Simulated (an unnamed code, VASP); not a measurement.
**Zr3N4: VASP beside the unnamed code**

Wanted: the spread between two codes on one cell, functional and k mesh.

Main program and level: unnamed code; plane waves, with VASP 6.6.1 beside it; G0W0 gap at PBE.

**1. Starting point**

The structure is cubic, space group I-43d (No. 220). Conventional cell: a = 6.740 Å, b = 6.740 Å, c = 6.740 Å, α = 90.00°, β = 90.00°, γ = 90.00°. Zr has 8 N at 2.19 to 2.49 Å nearest. Nearest to N lie 6 Zr at 2.19 to 2.49 Å. Farther neighbours and most contacts between anions are not listed.

Coordinates:

```
Zr N
1.0
    -3.37000    3.37000    3.37000
     3.37000   -3.37000    3.37000
     3.37000    3.37000   -3.37000
Zr N
6 8
Direct
  0.25000 0.62500 0.37500
  0.37500 0.25000 0.62500
  0.75000 0.87500 0.12500
  0.12500 0.75000 0.87500
  0.62500 0.37500 0.25000
  0.87500 0.12500 0.75000
  0.12600 0.12600 0.12600
  0.87400 0.50000 0.00000
  0.50000 0.00000 0.37400
  0.00000 0.87400 0.50000
  0.37400 0.50000 0.00000
  0.62600 0.62600 0.62600
  0.00000 0.37400 0.50000
  0.50000 0.00000 0.87400
```

**2. VASP: G0W0 gap, PBE**

Quasiparticle shifts depend on high empty states and on the cores, so they are the hardest test of two PAW sets.

Lines of VASP's logs that name or quote its potential files are left out.

The run reads the wave functions of an earlier VASP run, which isn't shown here.

The input, INCAR:

```
SYSTEM = Zr3N4
PREC = Accurate
ENCUT = 450
ISMEAR = 0
SIGMA = 0.01
LREAL = .FALSE.
GGA = PE
NBANDS = 464
ALGO = EVGW0
NELMGW = 1
ENCUTGW = 120
NOMEGA = 48
PRECFOCK = Fast
NBANDSGW = 64
LWAVE = .FALSE.
LCHARG = .FALSE.
```

The input, POSCAR:

```
Zr3N4
1.0
   -3.3700000000      3.3700000000      3.3700000000
    3.3700000000     -3.3700000000      3.3700000000
    3.3700000000      3.3700000000     -3.3700000000
Zr N
6 8
Direct
    0.2500000000      0.6250000000      0.3750000000
    0.3750000000      0.2500000000      0.6250000000
    0.7500000000      0.8750000000      0.1250000000
    0.1250000000      0.7500000000      0.8750000000
    0.6250000000      0.3750000000      0.2500000000
    0.8750000000      0.1250000000      0.7500000000
    0.1260000000      0.1260000000      0.1260000000
    0.8740000000      0.5000000000      0.0000000000
    0.5000000000      0.0000000000      0.3740000000
    0.0000000000      0.8740000000      0.5000000000
    0.3740000000      0.5000000000      0.0000000000
    0.6260000000      0.6260000000      0.6260000000
    0.0000000000      0.3740000000      0.5000000000
    0.5000000000      0.0000000000      0.8740000000
```

The input, KPOINTS:

```
Automatic mesh
0
Gamma
4 4 4
0 0 0
```

The projector-augmented-wave data sets are Zr_sv_GW and N_GW (PBE family, release 64).

The run is started by

```
$ mpirun -np 16 vasp_std
```

Numbers of over 12 decimals in the logs are rounded to 6 here.

Output:

```text
[banner, memory and clock lines left out]
running   16 mpi-ranks, on    1 nodes
 distrk:  each k-point on   16 cores,    1 groups
 distr:  one band on    1 cores,   16 groups

 POSCAR found type information on POSCAR ZrN
 POSCAR found :  2 types and      14 ions
|                                                                             |
|           W    W    AA    RRRRR   N    N  II  N    N   GGGG   !!!           |
|           W    W   A  A   R    R  NN   N  II  NN   N  G    G  !!!           |
|           W    W  A    A  R    R  N N  N  II  N N  N  G       !!!           |
|           W WW W  AAAAAA  RRRRR   N  N N  II  N  N N  G  GGG   !            |
|           WW  WW  A    A  R   R   N   NN  II  N   NN  G    G                |
|           W    W  A    A  R    R  N    N  II  N    N   GGGG   !!!           |
|                                                                             |
|     For optimal performance we recommend to set                             |
|       NCORE = 2 up to number-of-cores-per-socket                            |
|     NCORE specifies how many cores store one orbital (NPAR=cpu/NCORE).      |
|     This setting can greatly improve the performance of VASP for DFT.       |
|     The default, NCORE=1 might be grossly inefficient on modern             |
|     multi-core architectures or massively parallel machines. Do your [...]  |
|     Unfortunately you need to use the default for GW and RPA                |
|     calculations (for HF NCORE is supported but not extensively tested      |
|     yet).                                                                   |
|                                                                             |

|                                                                             |
|           W    W    AA    RRRRR   N    N  II  N    N   GGGG   !!!           |
|           W    W   A  A   R    R  NN   N  II  NN   N  G    G  !!!           |
|           W    W  A    A  R    R  N N  N  II  N N  N  G       !!!           |
|           W WW W  AAAAAA  RRRRR   N  N N  II  N  N N  G  GGG   !            |
|           WW  WW  A    A  R   R   N   NN  II  N   NN  G    G                |
|           W    W  A    A  R    R  N    N  II  N    N   GGGG   !!!           |
|                                                                             |
|     The default for ENCUTGWSOFT is different in this version of VASP.       |
|     please manually set ENCUTGWSOFT =120 in the INCAR file.                 |
|                                                                             |

 LDA part: xc-table for (Slater+PW92), standard interpolation
 found WAVECAR, reading the header
 POSCAR, INCAR and KPOINTS ok, starting setup
 FFT: planning ... GRIDC
 FFT: planning ... GRID_SOFT
 FFT: planning ... GRID
 reading WAVECAR
 the WAVECAR file was read successfully
 initial charge from wavefunction

 The Fermi energy was updated, please check that it is located mid-gap
 values below the HOMO (VB) or above the LUMO (CB) will cause erroneous energies
 E-fermi :  10.7706

 calculate exact exchange contribution
 the WAVEDER file was read successfully
|                                                                             |
|           W    W    AA    RRRRR   N    N  II  N    N   GGGG   !!!           |
|           W    W   A  A   R    R  NN   N  II  NN   N  G    G  !!!           |
|           W    W  A    A  R    R  N N  N  II  N N  N  G       !!!           |
|           W WW W  AAAAAA  RRRRR   N  N N  II  N  N N  G  GGG   !            |
|           WW  WW  A    A  R   R   N   NN  II  N   NN  G    G                |
|           W    W  A    A  R    R  N    N  II  N    N   GGGG   !!!           |
|                                                                             |
|     Automatic setting of frequency mesh for GW failed. Frequency mesh       |
|     properly not suitable for determining QP energies. Consider             |
|     increasing number of kpoints.                                           |
|                                                                             |

energies w=
    0.000    0.000    0.734    0.000    1.465    0.000    2.190    0.000
    2.907    0.000    3.613    0.000    4.307    0.000    4.988    0.000
    5.657    0.000    6.314    0.000    6.958    0.000    7.592    0.000
    8.217    0.000    8.835    0.000    9.447    0.000   10.057    0.000
   10.666    0.000   11.277    0.000   11.893    0.000   12.517    0.000
   13.152    0.000   13.801    0.000   14.469    0.000   15.161    0.000
   15.881    0.000   16.635    0.000   17.431    0.000   18.277    0.000
   19.180    0.000   20.156    0.000   21.215    0.000   22.377    0.000
   23.663    0.000   25.103    0.000   26.730    0.000   28.594    0.000
   30.756    0.000   33.306    0.000   36.365    0.000   40.111    0.000
   44.810    0.000   50.887    0.000   59.048    0.000   70.577    0.000
   88.062    0.000  117.636    0.000  178.161    0.000  370.114    0.000
 responsefunction array rank=     480
 LDA part: xc-table for (Slater+PW92), standard interpolation

 allocating   3 responsefunctions rank=   480
 shmem allocating  48 responsefunctions rank=   480
 response function shared by NCSHMEM nodes    1
 Doing            3  frequencies on each core in blocks of           48
NQ=   1    0.0000    0.0000    0.0000,
|.........|.........|.........|.........|.........|.........|.........|.........
 performed       3399000 updates of chi_q(r,r)
 total number of BLAS operations       5729.98 Gflops
NQ=   2    0.2500    0.0000    0.0000,
|.........|.........|.........|.........|.........|.........|.........|.........
 performed       9055000 updates of chi_q(r,r)
 total number of BLAS operations      15180.95 Gflops
NQ=   3    0.5000    0.0000    0.0000,
|.........|.........|.........|.........|.........|.........|.........|.........
 performed      13701000 updates of chi_q(r,r)
 total number of BLAS operations      22509.53 Gflops
NQ=   4    0.2500    0.2500    0.0000,
|.........|.........|.........|.........|.........|.........|.........|.........
 performed      20426000 updates of chi_q(r,r)
 total number of BLAS operations      33894.68 Gflops
NQ=   5    0.2500    0.2500    0.2500,
|.........|.........|.........|.........|.........|.........|.........|.........
 performed      23944000 updates of chi_q(r,r)
 total number of BLAS operations      39747.61 Gflops
NQ=   6   -0.2500    0.2500    0.2500,
|.........|.........|.........|.........|.........|.........|.........|.........
 performed      28650000 updates of chi_q(r,r)
 total number of BLAS operations      47103.15 Gflops
NQ=   7    0.5000    0.5000    0.2500,
|.........|.........|.........|.........|.........|.........|.........|.........
 performed      34662000 updates of chi_q(r,r)
 total number of BLAS operations      56930.87 Gflops
NQ=   8    0.5000    0.5000    0.5000,
|.........|.........|.........|.........|.........|.........|.........|.........
 performed      38061000 updates of chi_q(r,r)
 total number of BLAS operations      62836.96 Gflops
 resolving degeneracies of screened two electron integrals

 calculate QP shifts <psi_nk| G(iteration)W_0 |psi_nk>: iteration 1
 entering main loop
```

Hardware: 16 MPI ranks of Intel Xeon 6975P-C (Granite Rapids), shared host.

From OUTCAR (step 2):

```text
ion  position               nearest neighbor table
   1  0.250  0.625  0.375-   8 2.19  13 2.19  12 2.19   9 2.19
   2  0.375  0.250  0.625-   9 2.19  10 2.19  11 2.19  12 2.19
   3  0.750  0.875  0.125-   7 2.19  10 2.19  11 2.19  14 2.19
   4  0.125  0.750  0.875-   8 2.19  13 2.19   7 2.19  14 2.19
   5  0.625  0.375  0.250-  13 2.19  14 2.19  11 2.19  12 2.19
   6  0.875  0.125  0.750-   8 2.19   9 2.19   7 2.19  10 2.19
   7  0.126  0.126  0.126-   3 2.19   4 2.19   6 2.19
   8  0.874  0.500  0.000-   1 2.19   4 2.19   6 2.19
   9  0.500  0.000  0.374-   2 2.19   6 2.19   1 2.19
  10  0.000  0.874  0.500-   2 2.19   3 2.19   6 2.19
  11  0.374  0.500  0.000-   2 2.19   3 2.19   5 2.19
  12  0.626  0.626  0.626-   2 2.19   1 2.19   5 2.19
  13  0.000  0.374  0.500-   1 2.19   4 2.19   5 2.19
  14  0.500  0.000  0.874-   3 2.19   5 2.19   4 2.19

  LATTYP: Found a body centered cubic cell.
 ALAT       =     6.7400000000

 Subroutine GETGRP returns: Found 24 space group operations
 (whereof  3 operations were pure point group operations)

The static configuration has the point symmetry C_3 .
 The point group associated with its full space group is T_d .

 Found      8 irreducible k-points:

   k-points           NKPTS =      8   k-points in BZ     NKDIM =     64   number of bands    NBANDS=    464

   dimension x,y,z NGX =    40 NGY =   40 NGZ =   40
   dimension x,y,z NGXF=    80 NGYF=   80 NGZF=   80

   ENCUT  =  450.0 eV  33.07 Ry    5.75 a.u.  10.10 10.10 10.10*2*pi/ulx,y,z

   NELECT =     112.0000    total number of electrons

  energy-cutoff  :      450.00
  volume of cell :      153.09
      direct lattice vectors                 reciprocal lattice vectors
    -3.370000000  3.370000000  3.370000000     0.000000000  0.148367953  0.148367953
     3.370000000 -3.370000000  3.370000000     0.148367953  0.000000000  0.148367953
     3.370000000  3.370000000 -3.370000000     0.148367953  0.148367953  0.000000000

 k-points in reciprocal lattice and weights: Automatic mesh
   0.00000000  0.00000000  0.00000000       0.016
   0.25000000  0.00000000  0.00000000       0.188
   0.50000000  0.00000000  0.00000000       0.094
   0.25000000  0.25000000  0.00000000       0.375
   0.25000000  0.25000000  0.25000000       0.031
  -0.25000000  0.25000000  0.25000000       0.094
   0.50000000  0.50000000  0.25000000       0.188
   0.50000000  0.50000000  0.50000000       0.016

 E-fermi :  10.7706

 QP shifts <psi_nk| G(iteration)W_0 |psi_nk>: iteration 1
 for sc-GW calculations column KS-energies equals QP-energies in previous step
 and V_xc(KS)=  KS-energies - (<T + V_ion + V_H > + <T+V_H+V_ion>^1  + <V_x>^1)
 k-point   1 :       0.0000    0.0000    0.0000
  band No.  KS-energies  QP-energies   sigma(KS)   V_xc(KS)     V^pw_x(r,r')   Z            occupation Imag(sigma)
    ...
     53       9.1809       9.1175     -16.7578     -16.6737     -19.7188       0.7534       2.0000       0.2238
     54      10.4279      10.5024     -17.3535     -17.4516     -20.0341       0.7594       2.0000       0.1886
     55      10.4279      10.5024     -17.3535     -17.4516     -20.0341       0.7594       2.0000       0.1886
     56      10.4279      10.5024     -17.3535     -17.4516     -20.0341       0.7594       2.0000       0.1886
     57      11.1134      11.6750     -13.4855     -14.1906      -9.2934       0.7965       0.0000      -0.1689
     58      11.1134      11.6750     -13.4855     -14.1906      -9.2934       0.7965       0.0000      -0.1689
     59      11.9272      12.5590     -13.7932     -14.5902      -9.3869       0.7927       0.0000      -0.1868
     60      11.9272      12.5590     -13.7932     -14.5902      -9.3869       0.7927       0.0000      -0.1868
    ...

 k-point   2 :       0.2500    0.0000    0.0000
  band No.  KS-energies  QP-energies   sigma(KS)   V_xc(KS)     V^pw_x(r,r')   Z            occupation Imag(sigma)
    ...
     53       9.1434       9.0834     -16.5832     -16.5038     -19.4012       0.7556       2.0000       0.2191
     54       9.5337       9.5086     -16.8930     -16.8597     -19.7965       0.7552       2.0000       0.2159
     55       9.9052       9.9321     -17.0386     -17.0741     -19.7723       0.7577       2.0000       0.1994
     56      10.1252      10.1722     -17.0671     -17.1289     -19.6696       0.7591       2.0000       0.1900
     57      11.8328      12.4485     -14.0692     -14.8502      -9.9400       0.7884       0.0000      -0.1749
     58      11.9422      12.5745     -14.0098     -14.8112      -9.7357       0.7890       0.0000      -0.1830
     59      12.4550      13.1227     -14.1622     -15.0126      -9.7337       0.7851       0.0000      -0.1976
     60      12.4701      13.1459     -14.0924     -14.9510      -9.5862       0.7871       0.0000      -0.1991
    ...

 k-point   3 :       0.5000    0.0000    0.0000
  band No.  KS-energies  QP-energies   sigma(KS)   V_xc(KS)     V^pw_x(r,r')   Z            occupation Imag(sigma)
    ...
     53       8.8992       8.8482     -16.5908     -16.5231     -19.4896       0.7539       2.0000       0.2286
     54       8.8992       8.8482     -16.5908     -16.5231     -19.4896       0.7539       2.0000       0.2286
     55       9.5205       9.5060     -16.6450     -16.6259     -19.2477       0.7585       2.0000       0.2013
     56       9.5205       9.5060     -16.6450     -16.6259     -19.2477       0.7585       2.0000       0.2013
     57      12.6835      13.3941     -14.3933     -15.3015      -9.9027       0.7825       0.0000      -0.2042
     58      12.6835      13.3941     -14.3933     -15.3015      -9.9027       0.7825       0.0000      -0.2042
     59      12.7671      13.4511     -14.6833     -15.5631     -10.5404       0.7774       0.0000      -0.1921
     60      12.7671      13.4511     -14.6833     -15.5631     -10.5404       0.7774       0.0000      -0.1921
    ...

 k-point   4 :       0.2500    0.2500    0.0000
  band No.  KS-energies  QP-energies   sigma(KS)   V_xc(KS)     V^pw_x(r,r')   Z            occupation Imag(sigma)
    ...
     53       8.9240       8.8619     -16.4684     -16.3861     -19.2781       0.7555       2.0000       0.2250
     54       8.9429       8.8854     -16.5696     -16.4934     -19.4543       0.7542       2.0000       0.2288
     55       9.4838       9.4678     -16.7576     -16.7364     -19.5065       0.7568       2.0000       0.2085
     56       9.6611       9.6574     -16.9028     -16.8978     -19.6740       0.7572       2.0000       0.2060
     57      12.4146      13.0799     -14.1406     -14.9885      -9.7121       0.7846       0.0000      -0.1974
     58      12.6891      13.3819     -14.3889     -15.2756      -9.9873       0.7814       0.0000      -0.2009
     59      12.7816      13.4936     -14.3674     -15.2798      -9.7911       0.7803       0.0000      -0.2107
     60      12.8955      13.6099     -14.5895     -15.5091     -10.1770       0.7768       0.0000      -0.2067
    ...

[... 4 further parts left out ...]
```

**Correction: the frequency grid was too coarse**

Before these numbers are used, one warning in the log of VASP's run of step 2 needs an answer:

```text
 -----------------------------------------------------------------------------
|                                                                             |
|           W    W    AA    RRRRR   N    N  II  N    N   GGGG   !!!           |
|           W    W   A  A   R    R  NN   N  II  NN   N  G    G  !!!           |
|           W    W  A    A  R    R  N N  N  II  N N  N  G       !!!           |
|           W WW W  AAAAAA  RRRRR   N  N N  II  N  N N  G  GGG   !            |
|           WW  WW  A    A  R   R   N   NN  II  N   NN  G    G                |
|           W    W  A    A  R    R  N    N  II  N    N   GGGG   !!!           |
|                                                                             |
|     Automatic setting of frequency mesh for GW failed. Frequency mesh       |
|     properly not suitable for determining QP energies. Consider             |
|     increasing number of kpoints.                                           |
|                                                                             |
 -----------------------------------------------------------------------------
```

With NOMEGA = 48 and the range left to VASP, the grid reaches 370 eV, and near 10 eV its points lie 0.61 eV apart. Its first step, 0.73 eV, is too large beside a starting gap of 0.69 eV. The warning suggests more k points, but the grid itself can be refined on the same mesh. A coarse grid also brings a wide broadening, because the default CSHIFT goes as OMEGAMAX/NOMEGA, and that shifts the quasiparticle levels.

The cure is more frequencies, with the end of the grid's dense part (OMEGAMAX) set by hand. CSHIFT is fixed as well, or the broadening would change with every grid. After a fresh ground state and empty bands, the GW step runs with these changes:

```diff
-NOMEGA = 48
+NOMEGA = 384
+MAXMEM = 1400
+OMEGAMAX = 30
+CSHIFT = 0.2
```

MAXMEM only caps each rank's memory. Started by `mpirun -np 29 vasp_std`, it gives these band edges in OUTCAR:

```text
 k-point   1 :       0.0000    0.0000    0.0000
  band No.  KS-energies  QP-energies   sigma(KS)   V_xc(KS)     V^pw_x(r,r')   Z            occupation Imag(sigma)
    ...
     56      10.4279      10.5387     -17.3052     -17.4516     -20.0341       0.7568       2.0000       0.0332
     57      11.1134      11.6333     -13.5365     -14.1906      -9.2934       0.7948       0.0000      -0.0330
```

All runs of the test:

| run | NOMEGA | OMEGAMAX (eV) | CSHIFT (eV) | spacing near 10 eV (eV) | grid warning | gap (eV) |
| --- | --- | --- | --- | --- | --- | --- |
| first run | 48 | default | default | 0.61 | yes | 1.173 |
| the same again | 48 | default | default | 0.61 | yes | 1.173 |
| test | 192 | 30 | 0.4 | 0.28 | no | 1.110 |
| test | 192 | 30 | 0.2 | 0.28 | no | 1.094 |
| rerun | 384 | 30 | 0.2 | 0.15 | no | 1.095 |

Doubling the grid from 192 to 384 points moves the gap by 1 meV, and the warning is gone. Halving the broadening from 0.4 to 0.2 eV moves it by 16 meV. So the frequency integration is now good to about 0.02 eV. The first run was on 16 MPI ranks of Intel Xeon 6975P-C (Granite Rapids), shared host. The new runs used another build of VASP 6.6.1, on 29 MPI ranks of AMD EPYC (Zen 4) in a virtual machine, shared host.

The quasiparticle gap on this mesh is 1.09 eV, not 1.17 eV: the first grid put it 0.08 eV (7 %) too high. Anything else that rests on VASP's first quasiparticle levels still carries the first grid's error. Convergence in the bands, the response cutoff and the k mesh is a separate matter, which this test doesn't settle.

(Continued in part 2 of 2.)

[Lines on the potential files, build, host, timing and source positions are cut from VASP's logs without a mark.]

[Logs are printed without paths, hosts, clocks, repeated set-up lines and the standing remarks that a program may print on its own settings, such as how far it seeks lower states.]

[Hosts, paths, dates, database ids (printed as entryN), source tags and the programs' standing remarks are cut or masked in the printed files.]
